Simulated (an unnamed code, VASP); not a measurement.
# SiTe2 in two plane-wave programs, part 2 of 2

One calculation is typed for both programs; each brings its own data sets. How far apart do they land? The cell is taken from a series of runs on this material, whose earlier steps may have relaxed, scaled, displaced or heated it; both programs get it as it stands.

VASP 6.6.1 and the unnamed code.

So far: Starting point; VASP: zone-centre phonons, PBEsol.

### 3. The unnamed code: zone-centre phonons, PBEsol

Level of this step: the unnamed code beside VASP: Kohn-Sham DFT, plane waves, PBEsol (unnamed code).

The unnamed code runs on its PAW soft_1 files.

The same cell, functional, mesh and smearing now go to the unnamed code, which takes its cutoff from its data sets.

Input file input.yaml:

```yaml
crystal:
  lattice:
    - [3.7396058904, 0.0, 0.0]
    - [-1.8698029452, 3.3681374493, 0.0]
    - [0.0, 0.0, 30.424]
  atoms:
    - { symbol: Si, position: [0.0, 0.0, 0.328687878] }
    - { symbol: Te, position: [0.3310789006, 0.6621578012, 0.3812006782] }
    - { symbol: Te, position: [0.6689210994, 0.3378421988, 0.2761750778] }
  periodic: [true, true, false]
kpoints:
  mp_grid: { grid: [15, 15, 1] }
hamiltonian:
  xc: pbesol
  pseudopotentials: { kind: paw, paw: { folder: soft_1 }, xc_functional: pbe }
scf:
  occupations: { method: methfessel_paxton, width: 0.2 }
output:
  eigenvalues: true
phonons:
  method: dfpt
```

The run is started by

```
dft run input.yaml --threads 8 --pin off --max-ram 16384MiB --backend cpu --events-out ev --progress --plain --runs-dir out
```

Numbers of over 12 decimals in the logs are rounded to 6 here.

Log:

```text
Warning: crystal.symmetry: narrowed to the stabiliser of the run's FFT grids — unitary ops 4 → 2. A phonons.method: dfpt run fills in the rows of the dynamical matrix that it does not solve by its symmetry operations, which is exact only for operations that map its FFT grids onto themselves: filled in by any other, the frequencies could depend on the order in which like atoms are typed, or, by more than the grids' own error, on where the crystal sits among the grids' points. Excluded: 2 operations. The run can therefore solve more perturbations, solve them on more k-points, or both, and cost more. [rest of the remark cut]
Engine: dft, aarch64-unknown-linux-gnu
Pseudopotentials: kind: paw
Pseudopotential: Si, paw, valence charge 4, recommended cutoff 420 eV (normal), soft_1/Si.paw
Pseudopotential: Te, paw, valence charge 16, recommended cutoff 420 eV (normal), soft_1/Te.paw
Functional definition: PBEsol
  exchange = pbesol_x
  correlation = pbesol_c
Crystal: 3 atoms, lattice volume = 383.206 Å³
Basis set: ecut = 420 eV, 7537 PW (Γ), exchange–correlation on 54×54×432 points (8 copies of the dense FFT grid, shifted against one another)
Bands: 22, of which v1, the nominal top of the filled ones, is band 18 counted from 1 (17 counted from 0)
Symmetry: 4 space group operations
k-points: 64 of 225 (irreducible under 2 space group operations, time reversal used)
Non-local potential: Si, projectors of the file, l = 0: 2, l = 1: 2, l = 2: 1
Non-local potential: Te, projectors of the file, l = 0: 2, l = 1: 2, l = 2: 2, l = 3: 1
PAW form: soft (Blöchl's): semilocal exchange-correlation on the pseudo side does not see the compensation charge
PAW frozen core: Si, regenerated for the run's functional, and the local potential with it (the file was generated under x = pbe(κ = 0.804, μ = 0.219515), c = pbe(β = 0.066725))
PAW frozen core: Te, regenerated for the run's functional, and the local potential with it (the file was generated under x = pbe(κ = 0.804, μ = 0.219515), c = pbe(β = 0.066725))
PAW one-centre angular grid: Si, 110 points (default); XC on 64 Gauss nodes
PAW one-centre angular grid: Te, 590 points (default); XC on 64 Gauss nodes
Initial density: superposition of atomic densities (neutral atoms: chi_scale 0, normalization atom)
Initial wavefunctions: pseudopotential atomic-orbital guess
Functional: x = pbesol(κ = 0.804, μ = 0.123457), c = pbesol(β = 0.046)
iter 1 solved again at ethr=1.33e-3 eV; its pass at ethr=3.10e-3 eV (dr2=4.80e-1 eV) is discarded
SCF iter   1: F=—  HF=-14424.639197 eV  |F-HF|=—  |Δ(HF+E_count)|=         —  Δρ=9.54e-3  dr2=4.92e-1  ethr=1.33e-3  ⟨swp⟩=1.6  Hψ=13966  notcnv=0
preconditioner: auto → LDOS  [metal: Δε(μ)=0.035 eV  Ē_g=8.446 eV  σ=0.200 eV  W_gap=0.15  n_scr=16 (ndim 8)  ℏωp=7.6 eV  f_vac=0.748  D(μ)=1.41/eV (n_scr^D=6)  β→1.0]
SCF iter   2: F=—  HF=-14424.568638 eV  |F-HF|=—  |Δ(HF+E_count)|=   7.06e-2  S|Δr|=    0.00e0  Δρ=3.31e-3  dr2=1.61e-1  ethr=1.33e-3  ⟨swp⟩=4.5  Hψ=3502  notcnv=0
SCF iter   3: F=—  HF=-14424.543125 eV  |F-HF|=—  |Δ(HF+E_count)|=   2.55e-2  S|Δr|=    0.00e0  Δρ=1.63e-3  dr2=2.62e-2  ethr=4.47e-4  ⟨swp⟩=3.7  Hψ=3922  notcnv=0
SCF iter   4: F=—  HF=-14424.537499 eV  |F-HF|=—  |Δ(HF+E_count)|=   5.63e-3  S|Δr|=    0.00e0  Δρ=2.95e-4  dr2=1.12e-3  ethr=7.26e-5  ⟨swp⟩=3.5  Hψ=3129  notcnv=0
SCF iter   5: F=—  HF=-14424.537302 eV  |F-HF|=—  |Δ(HF+E_count)|=   1.97e-4  S|Δr|=    0.00e0  Δρ=7.78e-5  dr2=4.57e-5  ethr=3.11e-6  ⟨swp⟩=3.8  Hψ=2937  notcnv=0
SCF iter   6: F=—  HF=-14424.537294 eV  |F-HF|=—  |Δ(HF+E_count)|=   7.66e-6  S|Δr|=    0.00e0  Δρ=1.28e-5  dr2=4.66e-7  ethr=1.27e-7  ⟨swp⟩=3.2  Hψ=2957  notcnv=0
SCF iter   7: F=—  HF=-14424.537339 eV  |F-HF|=—  |Δ(HF+E_count)|=   4.49e-5  S|Δr|=    0.00e0  Δρ=2.57e-6  dr2=3.27e-8  ethr=1.30e-9  ⟨swp⟩=4.0  Hψ=3446  notcnv=0
SCF iter   8: F=—  HF=-14424.537339 eV  |F-HF|=—  |Δ(HF+E_count)|=   5.17e-8  S|Δr|=    0.00e0  Δρ=9.17e-7  dr2=3.18e-9  ethr=9.09e-11  ⟨swp⟩=2.8  Hψ=2865  notcnv=0
SCF iter   9: F=—  HF=-14424.537339 eV  |F-HF|=—  |Δ(HF+E_count)|=   4.19e-9  S|Δr|=    0.00e0  Δρ=2.28e-7  dr2=1.15e-10  ethr=8.83e-12  ⟨swp⟩=3.1  Hψ=3142  notcnv=0
SCF iter  10: F=—  HF=-14424.537339 eV  |F-HF|=—  |Δ(HF+E_count)|=   3.21e-9  S|Δr|=    0.00e0  Δρ=5.33e-8  dr2=1.22e-11  ethr=1.00e-12  ⟨swp⟩=17.1  Hψ=12393  notcnv=0
SCF iter  11: F=-14424.537339 eV  HF=-14424.537339 eV  |F-HF|=5.64e-11  |Δ(HF+E_count)|=  1.11e-10  S|Δr|=    0.00e0  Δρ=1.47e-8  dr2=8.73e-13  ethr=1.00e-12  ⟨swp⟩=8.6  Hψ=7737  notcnv=0
SCF 1 converged in 11 iterations: F = -14424.537339 eV  dr2 = 8.73e-13
  greatest PAW one-centre occupation: 0.998 electrons in one spin orbital (limit 2), on the Te atom at site 2 (counted from 0), in its partial waves of l = 2
DFPT response loops at Γ: preconditioner auto → none (partly filled bands, converged f_vac=0.752); β = 0.50; Broyden in place of MSR1
SCF converged after 11 iterations
Stability not checked: this state was not tested for a lower state beside it, because cold or Methfessel-Paxton smearing, or corrected tetrahedra, fill the levels in a way that the test cannot read (fill_not_monotonic; see scf.lower_state_search)
Free energy (F): -14424.537339 eV
Harris-Foulkes:  -14424.537339 eV  (|F-HF|=5.64e-11)
Internal energy: -14424.537909 eV  (E = F + TS)
E sigma→0 (E₀):  -14424.537482 eV
Entropy (-TS):   0.000570 eV (0.190 meV/atom)
Fermi energy:    -5.037404 eV
--- Per-component energies (eV) ---
  E_band       = -992.742962
  E_kinetic    = 385.884779
  E_local      = -57060.238990  (includes V_loc(G=0)·N_el)
  E_nonlocal   = 157.741141
  E_hartree    = 28284.324488
  E_xc         = -298.758907
  E_vxc        = -251.330520  (∫ρ·V_xc dr)
  E_paw        = -9684.231789  (= ΣΔE_a)
  E_vpaw       = -793.448496  (= ΣTr[D̂ρ^β])
  E_aug_tail   = 0.000211  (compensation charges beyond the density's cutoff)
  E_ewald      = 23789.959975
  E_core_change = 0.781183  (= ΣΔE_core)
  E_smearing   = 0.000570  (= −TS)
  E_closure    = 0.000000  (closes the sum)
  Σ components = -14424.537339   (vs F -14424.537339, Δ=0.00e0)
--- Band table (eV; the first three rows and the last of 64) ---
  k-point 0: bands = [... 14 lower, -5.7883, -5.4763, -5.2173, -4.9172, -3.7492, -2.2523, -1.6991, -1.6216]
  k-point 1: bands = [... 14 lower, -6.4385, -5.7220, -5.4000, -4.7783, -3.3517, -2.0439, -1.6876, -1.5560]
  k-point 2: bands = [... 14 lower, -6.6511, -6.1431, -6.0508, -4.6717, -3.0665, -1.9804, -1.3431, -1.0045]
  k-point 63: bands = [... 14 lower, -8.8425, -7.8734, -6.8975, -5.7711, -3.9144, -1.9464, -0.6731, -0.1614]
--- Phonons (Γ-DFPT): 9 representative perturbations + reference, on 64 of 225 k-points (Σ response iterations 33) ---
  ASR residual: 3.562e-5 → 0.000e0 eV/Å²; symmetrization residual: 1.088e-5 eV/Å²
  The last average, over the group as it would stand without the narrowing to the FFT grids, took up to 7.796e-7 eV/Å² of the zone centre's force constants
  ASR residual per site (eV/Å²): 3.56e-5 3.37e-5 3.32e-5
  Γ frequencies (cm⁻¹): 0.00 0.00 0.00 72.78 82.72 144.74 191.94 210.02 303.48
  non-analytic LO–TO correction: not included (Born effective charges unavailable; polar crystals: no LO–TO splitting at Γ)
```

Elapsed: 64 s, on 8 threads of Arm Neoverse V2, shared host; peak memory 2.1 GiB.

### 4. Differences

Known differences besides the potentials themselves: the unnamed code cuts the interaction across the vacuum, VASP repeats the sheet with a dipole correction (LDIPOL); the data sets hold 36 valence electrons in the unnamed code (on its PAW soft_1 files) and 16 in VASP; the cutoff is 420 eV in the unnamed code and 500 eV in VASP; the unnamed code makes its cores anew for this functional, VASP keeps those of its PBE data sets. Total energies have different zeros and are not compared.

Both answers:

```
                              quantity  unnamed  VASP  difference
frequency 1 of the sorted lists (cm⁻¹)     0.0  -87.6       +87.6
```

That frequency is where the two lists differ most. Here are all the zone-centre modes by rising frequency (cm⁻¹; imaginary ones negative). Three are rigid translations and should lie at zero:

```
program                                                    modes
 unnamed   0.0, 0.0, 0.0, 72.8, 82.7, 144.7, 191.9, 210.0, 303.5
   VASP  -87.6, 0.0, 0.0, 75.0, 83.6, 145.4, 195.1, 213.1, 277.3
```

Not compared: the zone-centre modes one by one (VASP has an acoustic mode far from zero). Where the cell holds vacuum, a pressure given here is an average over it and none of the material.

### 5. Results

| Quantity | Value |
| --- | --- |
| difference in frequency 1 of the sorted lists (zone-centre phonons, PBEsol) | 88 cm⁻¹ |

In words: The difference in frequency 1 of the sorted lists is 88 cm⁻¹ (zone-centre phonons, PBEsol). The data sets hold unlike numbers of valence electrons (36 in the unnamed code and 16 in VASP), so part of the differences may come from the potentials. What causes the difference of the zone-centre phonons, PBEsol pair stays open here. Such differences can come from data sets, numerical settings and the points named under the comparisons, not from the functional's error against experiment.

### Rerun: the dipole correction in a response run

The run discussed here is from an earlier part, so its input isn't shown above.

The input of VASP's phonon run of SiTe2 at PBEsol combines linear response (IBRION = 8) with the dipole correction (LDIPOL). VASP doesn't warn of that, but in this version the combination can spoil the modes that move atoms along the normal. The modes show it: a free slab can be moved in any direction at no cost, so three of them must be zero, yet only two lie within 10 cm⁻¹ of zero.

The rerun leaves the dipole correction out. Changes to INCAR:

```diff
-LDIPOL = .TRUE.
-IDIPOL = 3
-DIPOL = 0.5 0.5 0.329
-LVHAR = .TRUE.
-KPAR = 2
+KPAR = 8
```

KPAR shares the k points among the ranks. The runs side by side:

| run | LDIPOL |
| --- | --- |
| first run | on |
| rerun | off |
| finite displacements | on |

The modes in cm⁻¹, with imaginary ones negative and each column sorted, so that a row need not be the same vibration throughout:

| no. | first run | rerun | finite displacements | unnamed code, unchanged |
| --- | --- | --- | --- | --- |
| 1 | -87.6 | -0.2 | 0.0 | 0.0 |
| 2 | 0.0 | 0.0 | 0.0 | 0.0 |
| 3 | 0.0 | 0.0 | 0.0 | 0.0 |
| 4 | 75.0 | 75.0 | 73.6 | 72.8 |
| 5 | 83.6 | 83.6 | 83.5 | 82.7 |
| 6 | 145.4 | 145.4 | 145.4 | 144.7 |
| 7 | 195.1 | 195.3 | 195.3 | 191.9 |
| 8 | 213.1 | 213.1 | 213.1 | 210.0 |
| 9 | 277.3 | 305.7 | 305.9 | 303.5 |

Finite displacements (IBRION = 6) are an independent check, and do work with the dipole correction. Row by row, the rerun and that check differ by at most 1.4 cm⁻¹. The first run was on 2 MPI ranks of AMD EPYC 7R43 (Zen 3), shared host. The new runs used another build of VASP 6.6.1, on 8 MPI ranks of AMD EPYC (Zen 3) in a virtual machine, shared host.

Row by row, the first run and the rerun differ most at no. 1 (-87.6 against -0.2 cm⁻¹) and no. 9 (277.3 against 305.7 cm⁻¹). Row by row, the rerun and the unnamed code differ by at most 3.4 cm⁻¹. The new values replace the first ones. The other numbers above are still those of the first settings.

[Lines on the potential files, build, host, timing and source positions are cut from VASP's logs without a mark.]

[Logs are printed without paths, hosts, clocks, repeated set-up lines and the standing remarks that a program may print on its own settings, such as how far it seeks lower states.]

[Hosts, paths, dates, database ids (printed as entryN), source tags and the programs' standing remarks are cut or masked in the printed files.]

[VASP runs that did not converge can be left out without a line of their own.]
